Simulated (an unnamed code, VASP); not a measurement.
# Rb2CoAgF6: VASP beside the unnamed code, part 2 of 2

Wanted: the spread between two codes on one cell, functional and k mesh. The cell is taken from a series of runs on this material, whose earlier steps may have relaxed, scaled, displaced or heated it; both programs get it as it stands.

VASP 6.6.1 and the unnamed code.

So far: Set-up; VASP: G0W0 gap, PBE0 form with 90 % exact exchange.

In doubt: one-shot GW on d or f shells is unsure, so the values of those runs are not to be relied on.

## 3. The unnamed code: G0W0 gap, PBE0 form with 90 % exact exchange

Level of this step: the unnamed code beside VASP: G0W0 on Kohn-Sham DFT, plane waves, PBE0 form with 90 % exact exchange (unnamed code).

The unnamed code runs on its PAW soft_1 files.

The same cell, functional and mesh now go to the unnamed code, which takes its cutoff from its data sets.

File input.yaml:

```yaml
crystal:
  lattice:
    - [0.0, 4.3018226235, 4.3018226235]
    - [4.3018226235, 0.0, 4.3018226235]
    - [4.3018226235, 4.3018226235, 0.0]
  atoms:
    - { symbol: Rb, position: [0.25, 0.25, 0.25] }
    - { symbol: Rb, position: [0.75, 0.75, 0.75] }
    - { symbol: Co, position: [0.0, 0.0, 0.0] }
    - { symbol: Ag, position: [0.5, 0.5, 0.5] }
    - { symbol: F, position: [0.220346, 0.220346, 0.779654] }
    - { symbol: F, position: [0.220346, 0.779654, 0.779654] }
    - { symbol: F, position: [0.779654, 0.779654, 0.220346] }
    - { symbol: F, position: [0.220346, 0.779654, 0.220346] }
    - { symbol: F, position: [0.779654, 0.220346, 0.779654] }
    - { symbol: F, position: [0.779654, 0.220346, 0.220346] }
kpoints:
  mp_grid: { grid: [2, 2, 2] }
hamiltonian:
  xc: { exchange: pbe, correlation: pbe, exx: { coeff: 0.9 } }
  pseudopotentials: { kind: paw, paw: { folder: soft_1 } }
scf:
  occupations: { method: fixed }
gw:
  n_empty_bands: 664
  ecut_chi: 150.0
  qp_bands: [v3, c3]
  qp_kpoints: band_edges
  screening: { model: contour_deformation }
```

Run with:

```bash
> dft run input.yaml --threads 2 --pin off --max-ram 92160MiB --backend cuda --events-out ev --progress --plain --runs-dir out --devices 1 --max-vram 13GiB
```

Numbers of over 12 decimals in the logs are rounded to 6 here.

What it wrote:

```text
GPUs: using 1 of 1 available (devices: 1).
Engine: dft, x86_64-unknown-linux-gnu
Pseudopotentials: kind: paw
Pseudopotential: Rb, paw, valence charge 9, recommended cutoff 420 eV (normal), soft_1/Rb.paw
Pseudopotential: Co, paw, valence charge 17, recommended cutoff 420 eV (normal), soft_1/Co.paw
Pseudopotential: Ag, paw, valence charge 19, recommended cutoff 420 eV (normal), soft_1/Ag.paw
Pseudopotential: F, paw, valence charge 7, recommended cutoff 420 eV (normal), soft_1/F.paw
Functional definition: unnamed
  parameter a_1 = 0.9
  exchange = (1 - a_1)*pbe_x + a_1*exact_x
  correlation = pbe_c
davidson cushion auto → on  (no smearing: the cushion is to keep the highest requested band from converging to the state above it; pin scf.eigensolver.cushion to override)
device memory: the entry about to start is reckoned to put 2.7 GiB on a device that reports 58.0 GiB free (of which the cap on the GPU budget leaves the run 13.0 GiB)
GPU FFT provider: cuFFT
GPU libraries: cuBLAS 13.8.2, cuFFT 12.4.0, cuSOLVER 12.3.4
Crystal: 10 atoms, lattice volume = 159.216 Å³
Basis set: ecut = 420 eV, 3119 PW (Γ)
Bands: 58, of which v1, the nominal top of the filled ones, is band 48 counted from 1 (47 counted from 0)
Symmetry: 48 space group operations
Space group: Fm-3m (ITA 225), of the structure as read, at distance tolerance 5.4e-5 Å
k-points: 3 of 8
Non-local potential: Rb, projectors of the file, l = 0: 3, l = 1: 2, l = 2: 2
Non-local potential: Co, projectors of the file, l = 0: 3, l = 1: 2, l = 2: 3, l = 3: 1
Non-local potential: Ag, projectors of the file, l = 0: 3, l = 1: 2, l = 2: 2, l = 3: 1
Non-local potential: F, projectors of the file, l = 0: 2, l = 1: 2, l = 2: 1
PAW form: soft (Blöchl's): semilocal exchange-correlation on the pseudo side does not see the compensation charge
PAW frozen core: Rb, regenerated for the run's functional, and the local potential with it (the file was generated under x = pbe(κ = 0.804, μ = 0.219515), c = pbe(β = 0.066725))
PAW frozen core: Co, regenerated for the run's functional, and the local potential with it (the file was generated under x = pbe(κ = 0.804, μ = 0.219515), c = pbe(β = 0.066725))
PAW frozen core: Ag, regenerated for the run's functional, and the local potential with it (the file was generated under x = pbe(κ = 0.804, μ = 0.219515), c = pbe(β = 0.066725))
PAW frozen core: F, regenerated for the run's functional, and the local potential with it (the file was generated under x = pbe(κ = 0.804, μ = 0.219515), c = pbe(β = 0.066725))
PAW one-centre angular grid: Rb, 110 points (default); XC on 64 Gauss nodes
PAW one-centre angular grid: Co, 590 points (default); XC on 64 Gauss nodes
PAW one-centre angular grid: Ag, 590 points (default); XC on 64 Gauss nodes
PAW one-centre angular grid: F, 110 points (default); XC on 64 Gauss nodes
Initial density: superposition of atomic densities (chi_scale 0.1, normalization cell, long waves kept (reshape's long-wave potential 0.02 eV rms))
Initial wavefunctions: pseudopotential atomic-orbital guess
GPU buffer pool allocated for 91125 grid points (all kernels)
GPU transforms: local potential and band sums: pruned to the plane-wave sphere, on 45×45×45
Functional: x = pbe(κ = 0.804, μ = 0.219515), c = pbe(β = 0.066725), warm-up for x = 0.1 pbe(κ = 0.804, μ = 0.219515) + 0.9 exact, c = pbe(β = 0.066725)
SCF iter   1: F=—  HF=-24130.443894 eV  |F-HF|=—  |Δ(HF+E_count)|=         —  Δρ=3.53e-1  dr2=1.61e2  ethr=1.00e-1  ⟨swp⟩=7.0  Hψ=581  notcnv=0
preconditioner: auto → none  [insulator: Δε(μ)=0.188 eV  Ē_g=12.933 eV  n_scr=50 (ndim 8)  ℏωp=25.7 eV  f_vac=0.025]
SCF iter   2: F=—  HF=-24246.059125 eV  |F-HF|=—  |Δ(HF+E_count)|=    1.16e2  Δρ=6.97e-1  dr2=7.48e2  ethr=1.00e-1  ⟨swp⟩=3.7  Hψ=520  notcnv=0  recentre
iter 3 solved again at ethr=7.09e-3 eV; its pass at ethr=1.00e-1 eV (dr2=6.81e0 eV) is discarded
SCF iter   3: F=—  HF=-24106.890537 eV  |F-HF|=—  |Δ(HF+E_count)|=    1.39e2  Δρ=6.80e-2  dr2=6.93e0  ethr=7.09e-3  ⟨swp⟩=3.0  Hψ=923  notcnv=0
SCF iter   4: F=—  HF=-24106.201961 eV  |F-HF|=—  |Δ(HF+E_count)|=   6.89e-1  Δρ=4.50e-2  dr2=1.32e0  ethr=7.09e-3  ⟨swp⟩=3.0  Hψ=393  notcnv=0
SCF iter   5: F=—  HF=-24106.704595 eV  |F-HF|=—  |Δ(HF+E_count)|=   5.03e-1  Δρ=6.08e-2  dr2=5.45e0  ethr=1.37e-3  ⟨swp⟩=4.0  Hψ=528  notcnv=0  recentre
SCF iter   6: F=—  HF=-24106.087855 eV  |F-HF|=—  |Δ(HF+E_count)|=   6.17e-1  Δρ=1.25e-2  dr2=2.41e-1  ethr=1.37e-3  ⟨swp⟩=4.0  Hψ=461  notcnv=0
SCF iter   7: F=—  HF=-24106.071764 eV  |F-HF|=—  |Δ(HF+E_count)|=   1.61e-2  Δρ=5.17e-3  dr2=4.43e-2  ethr=2.51e-4  ⟨swp⟩=3.0  Hψ=419  notcnv=0
SCF iter   8: F=—  HF=-24106.061079 eV  |F-HF|=—  |Δ(HF+E_count)|=   1.07e-2  Δρ=4.13e-3  dr2=1.74e-2  ethr=4.62e-5  ⟨swp⟩=3.0  Hψ=421  notcnv=0
[...]
SCF 3 stopped early in 5 iterations: F = -24132.775719 eV  dr2 = 5.71e-6
  greatest PAW one-centre occupation: 1.011 electrons in one spin orbital (limit 2), on the Ag atom at site 3 (counted from 0), in its partial waves of l = 0
hybrid outer 2: dexx = +3.761e-3 eV, tail = 4.06e-4 eV, Δε = 1.43e-1 eV (about 1.62e-2 eV left of the loop's levels)
GPU FFT provider: cuFFT
GPU libraries: cuBLAS 13.8.2, cuFFT 12.4.0, cuSOLVER 12.3.4
GPU buffer pool allocated for 91125 grid points (all kernels)
[...]
SCF 4 stopped early in 4 iterations: F = -24132.775707 eV  dr2 = 2.16e-7
hybrid outer 3: dexx = +6.320e-5 eV, tail = 2.52e-6 eV, Δε = 8.42e-3 eV (about 1.11e-3 eV left of the loop's levels)
GPU FFT provider: cuFFT
GPU libraries: cuBLAS 13.8.2, cuFFT 12.4.0, cuSOLVER 12.3.4
GPU buffer pool allocated for 91125 grid points (all kernels)
GPU transforms: local potential and band sums: pruned to the plane-wave sphere, on 45×45×45
Exchange kernel: α = 0.9000, full range, Wigner–Seitz truncation, v(0) = 4073.4631 eV·Å³, q-mesh 2×2×2, nearest image of the exchange supercell L = 12.17 Å, pair-density grid 27×27×27, without the augmentation charges, whose exchange is taken in its separable form by FFT convolution over the k-point mesh (sized by the pseudopotential files, 36×36×36 at the most), smooth part of the exact exchange by density-matrix convolution in up to 970.6 MiB of GPU memory as planned if the GPU has room (build and FFT work areas not counted)
Frozen-core exchange: fock
SCF iter   1: F=—  HF=-24132.775708 eV  |F-HF|=—  |Δ(HF+E_count)|=         —  Δρ=1.29e-5  dr2=1.78e-7  ethr=1.31e-8  ⟨swp⟩=3.0  Hψ=422  notcnv=0
preconditioner: auto → none  [insulator: Δε(μ)=13.494 eV  Ē_g=22.410 eV  n_scr=50 (ndim 8)  ℏωp=23.5 eV  f_vac=0.133]
SCF iter   2: F=-24132.775708 eV  HF=-24132.775708 eV  |F-HF|=3.55e-8  |Δ(HF+E_count)|=   1.98e-7  Δρ=8.14e-6  dr2=5.68e-8  ethr=1.40e-10  ⟨swp⟩=4.3  Hψ=597  notcnv=0
SCF 5 converged in 2 iterations: F = -24132.775708 eV  dr2 = 5.68e-8
hybrid outer 4: dexx = +3.093e-7 eV, tail = 1.48e-7 eV, Δε = 6.43e-4 eV (about 2.28e-4 eV left of the loop's levels)
device memory: the entry about to start is reckoned to put 3.8 GiB on a device that reports 55.2 GiB free (of which the cap on the GPU budget leaves the run 13.0 GiB)
NSCF: frozen V_eff on 3 k-points
Exchange-term sweep: 0 of 3 (spin, k) points
Exchange-term sweep: 1 of 3 (spin, k) points
Exchange-term sweep: 2 of 3 (spin, k) points
Exchange-term sweep: 3 of 3 (spin, k) points
G₀W₀ screening: q 1/3
[... further progress lines ...]
device memory: the entry about to start is reckoned to put 1.3 GiB on a device that reports 52.4 GiB free (of which the cap on the GPU budget leaves the run 13.0 GiB)
NSCF: frozen V_eff on 1 k-points
device memory: the entry about to start is reckoned to put 1.3 GiB on a device that reports 52.3 GiB free (of which the cap on the GPU budget leaves the run 13.0 GiB)
NSCF: frozen V_eff on 1 k-points
hybrid SCF converged: 4 outer / 19 inner (+10 warm-up), last move |dexx| = 3.09e-7 eV, tail = 1.48e-7 eV
Stability not checked: this state was not tested for a lower state beside it, because the functional holds exact exchange (a hybrid, or Hartree-Fock), whose exchange loop this test does not read (fock_operator; see scf.lower_state_search)
Free energy (F): -24132.775708 eV
Frozen-core exchange: fock
Harris-Foulkes:  -24132.775708 eV  (|F-HF|=3.55e-8)
Internal energy: -24132.775708 eV  (E = F + TS)
E sigma→0 (E₀):  -24132.775708 eV
Fermi energy:    -1.671216 eV
--- Per-component energies (eV) ---
  E_band       = -2155.251601
  E_kinetic    = 2340.914091
  E_local      = -12576.587660  (includes V_loc(G=0)·N_el)
  E_nonlocal   = 1326.405854
  E_hartree    = 5266.934101
  E_xc         = -164.130080
  E_vxc        = -199.181563  (∫ρ·V_xc dr)
  E_exx        = -1471.178492  (= α·E_x^exact, valence–valence)
  E_paw        = -11358.371910  (= ΣΔE_a)
  E_vpaw       = -638.306939  (= ΣTr[D̂ρ^β])
  E_aug_tail   = 0.004474  (compensation charges beyond the density's cutoff)
  E_ewald      = -7490.927116
  E_core_change = -5.838969  (= ΣΔE_core)
  E_smearing   = -0.000000  (= −TS)
  E_closure    = -0.000000  (closes the sum)
  Σ components = -24132.775708   (vs F -24132.775708, Δ=0.00e0)
--- Band table (eV) ---
  k-point 0: bands = [... 44 lower, -2.5361, -2.5361, -1.9198, -1.9198, 12.1373, 12.8746, 12.8746, 15.7622]
  k-point 1: bands = [... 44 lower, -2.5113, -2.5113, -1.6712, -1.6712, 12.5840, 12.5840, 13.7789, 15.2002]
  k-point 2: bands = [... 44 lower, -2.4443, -2.4443, -2.0590, -1.9185, 11.8220, 12.8862, 15.1550, 15.1598]
  guard bands above this table: 6 of the run's 58 bands. The solve was not asked for them (output.publish_guard_bands: true or output.eigenvalues: true publishes all)
--- G₀W₀: contour deformation, 5 samples at zero and on the imaginary axis and 1 off it, 8 q-points, 664 empty bands' worth ---
  eigenvalues of the whole cell's RPA ε∞ on this k-mesh (on a slab, of 1 + 4πα/V) = 1.6403, 1.6403, 1.6403; static W/v taken at q = 0 is 0.609657
  gw.qp_kpoints: band_edges: 3 of 3 stored k-points solved, in 1 pass; an edge of the gap read off the rows below is read off those points alone
    ik  band        ε_KS         Σx   Σc(E_QP)       V_xc       Z   E_QP_lin       E_QP  E_QP is
     0    46     -2.5361   -35.6276     2.5998   -36.3939  0.9057     0.8062     0.8300  root
     0    47     -1.9198   -36.3280     2.6164   -37.1257  0.9043     1.4705     1.4943  root
     0    48     -1.9198   -36.3280     2.6164   -37.1257  0.9043     1.4705     1.4943  root
     0    49     12.1373    -5.9570    -2.6997    -7.6589  0.9361    11.1410    11.1395  root
     0    50     12.8746   -20.5248    -4.9904   -23.3078  0.8729    10.6832    10.6672  root
     0    51     12.8746   -20.5248    -4.9904   -23.3078  0.8729    10.6832    10.6672  root
     1    46     -2.5113   -35.6005     2.6024   -36.3648  0.9056     0.8315     0.8553  root
     1    47     -1.6712   -36.3334     2.7427   -37.0811  0.9043     1.7944     1.8191  root
     1    48     -1.6712   -36.3334     2.7427   -37.0811  0.9043     1.7944     1.8191  root
     1    49     12.5840   -19.5059    -4.9719   -22.2662  0.8765    10.3878    10.3723  root
     1    50     12.5840   -19.5059    -4.9719   -22.2662  0.8765    10.3878    10.3723  root
     1    51     13.7789    -6.9435    -2.7484    -8.6621  0.9313    12.7507    12.7491  root
     2    46     -2.4443   -35.6722     2.6404   -36.4251  0.9051     0.9248     0.9490  root
     2    47     -2.0590   -36.3901     2.6834   -37.1730  0.9048     1.3822     1.4073  root
     2    48     -1.9185   -36.3341     2.6169   -37.1319  0.9043     1.4724     1.4962  root
     2    49     11.8220   -15.6452    -4.5034   -18.1608  0.8934     9.8446     9.8342  root
     2    50     12.8862   -20.6244    -5.0074   -23.4154  0.8724    10.6860    10.6698  root
     2    51     15.1550    -5.6888    -2.4253    -7.2920  0.9364    14.3340    14.3329  root
```

The job ended after 57 s (1 × NVIDIA H100 80GB HBM3 (shared by up to 6 runs) with 2 threads of AMD EPYC 7R13 (Zen 3), shared host; peak memory 1.6 GiB).

## 4. Comparison

Known differences besides the potentials themselves: exact exchange at q = 0 is treated differently, which shows on coarse meshes; VASP keeps PBE cores, the unnamed code makes them for the functional; fixed occupations in the unnamed code, narrow Gaussian smearing in VASP; the cutoff is 420 eV in the unnamed code and 520 eV in VASP; the unnamed code integrates over frequency by contour deformation, VASP on a grid of NOMEGA points; the unnamed code's G0W0 levels solve the quasiparticle equation, VASP's are linearised. Total energies have different zeros and are not compared.

The two programs side by side:

```
                   quantity  unnamed  VASP  difference
  G0W0 gap on the mesh (eV)    8.02  6.21       +1.80
Kohn-Sham gap under it (eV)   13.49  4.41       +9.09
```

## 5. What came out

- difference in G0W0 gap on the mesh (G0W0 gap, PBE0 form with 90 % exact exchange): 1.8 eV

**Reading.** The difference in G0W0 gap on the mesh is 1.8 eV (G0W0 gap, PBE0 form with 90 % exact exchange). What causes the difference of the G0W0 gap, PBE0 form with 90 % exact exchange pair stays open here. Such differences can come from data sets, numerical settings and the points named under the comparisons, not from the functional's error against experiment.

## Correction: the share of exact exchange, and the frequency grid

The main run discussed here is from an earlier part, so its input isn't shown above.

The two programs did not start from the same functional. The comparison was meant to have 90 % exact exchange, as the headings say and as the unnamed code was given, but the INCAR of VASP's G0W0 run has AEXX = 0.25. That is a valid input, so VASP had no reason to object, and the first comparison says nothing about the programs. The ground state, the empty bands and the GW step all have to be run again with the right share.

The frequency grid is coarse too. NOMEGA = 64 has to cover frequencies up to 275 eV, and near 10 eV its points are 1.79 eV apart. A coarse grid also brings a wide broadening, because the default CSHIFT goes as OMEGAMAX/NOMEGA, and that shifts the quasiparticle levels.

The cure is more frequencies, with the end of the grid's dense part (OMEGAMAX) set by hand. CSHIFT is fixed as well, or the broadening would change with every grid. After a fresh ground state and empty bands, the GW step runs with these changes:

```diff
-AEXX = 0.25
+AEXX = 0.9
-NOMEGA = 64
+NOMEGA = 3072
+MAXMEM = 1400
+OMEGAMAX = 30
+CSHIFT = 0.2
```

MAXMEM only caps each rank's memory. Started by `mpirun -np 8 vasp_std`, it gives these band edges in OUTCAR:

```text
 k-point   2 :       0.5000    0.0000    0.0000
  band No.  KS-energies  QP-energies   sigma(KS)   V_xc(KS)     V^pw_x(r,r')   Z            occupation Imag(sigma)
    ...
     48      -5.6912      -2.2904     -29.0696     -32.8309     -32.0195       0.9042       2.0000       0.0021
    ...
 k-point   3 :       0.5000    0.5000    0.0000
  band No.  KS-energies  QP-energies   sigma(KS)   V_xc(KS)     V^pw_x(r,r')   Z            occupation Imag(sigma)
    ...
     49       7.8908       5.9653     -16.7261     -14.5668     -12.0114       0.8917       0.0000      -0.0264
```

All runs of the test:

| run | NOMEGA | OMEGAMAX (eV) | CSHIFT (eV) | spacing near 10 eV (eV) | gap (eV) |
| --- | --- | --- | --- | --- | --- |
| first run | 64 | default | default | 1.79 | 6.212 |
| with AEXX mended | 64 | default | default | 2.68 | 8.308 |
| test | 768 | 30 | 0.4 | 0.07 | 8.257 |
| test | 768 | 30 | 0.2 | 0.07 | 8.226 |
| test | 1536 | 30 | 0.2 | 0.04 | 8.241 |
| rerun | 3072 | 30 | 0.2 | 0.02 | 8.256 |

Doubling the grid from 1536 to 3072 points moves the gap by 15 meV. Halving the broadening from 0.4 to 0.2 eV moves it by 31 meV. So the frequency integration is still uncertain by about 0.04 eV. The first run was on 1 × NVIDIA H100 80GB HBM3 (shared with other runs) with 1 MPI rank × 3 threads of AMD EPYC 7R13 (Zen 3), shared host. The new runs used another build of VASP 6.6.1, on 8 MPI ranks of AMD EPYC (Zen 3) in a virtual machine, shared host.

The quasiparticle gap on this mesh is 8.26 eV, not 6.21 eV: the first set-up put it 2.04 eV (25 %) too low. Convergence in the bands, the response cutoff and the k mesh is a separate matter, which this test doesn't settle.

Beside the unnamed code, whose run is unchanged:

| quantity (eV) | unnamed code | VASP, first | VASP, rerun | difference, first | difference, rerun |
| --- | --- | --- | --- | --- | --- |
| G0W0 gap | 8.02 | 6.21 | 8.26 | +1.80 | -0.24 |
| starting gap | 13.49 | 4.41 | 13.58 | +9.09 | -0.09 |

The two programs' G0W0 gaps were 1.80 eV apart, and now are 0.24 eV apart. Most of the first difference came from VASP's set-up.

[Lines on the potential files, build, host, timing and source positions are cut from VASP's logs without a mark.]

[Logs are printed without paths, hosts, clocks, repeated set-up lines and the standing remarks that a program may print on its own settings, such as how far it seeks lower states.]

[Hosts, paths, dates, database ids (printed as entryN), source tags and the programs' standing remarks are cut or masked in the printed files.]

[VASP runs that did not converge can be left out without a line of their own.]
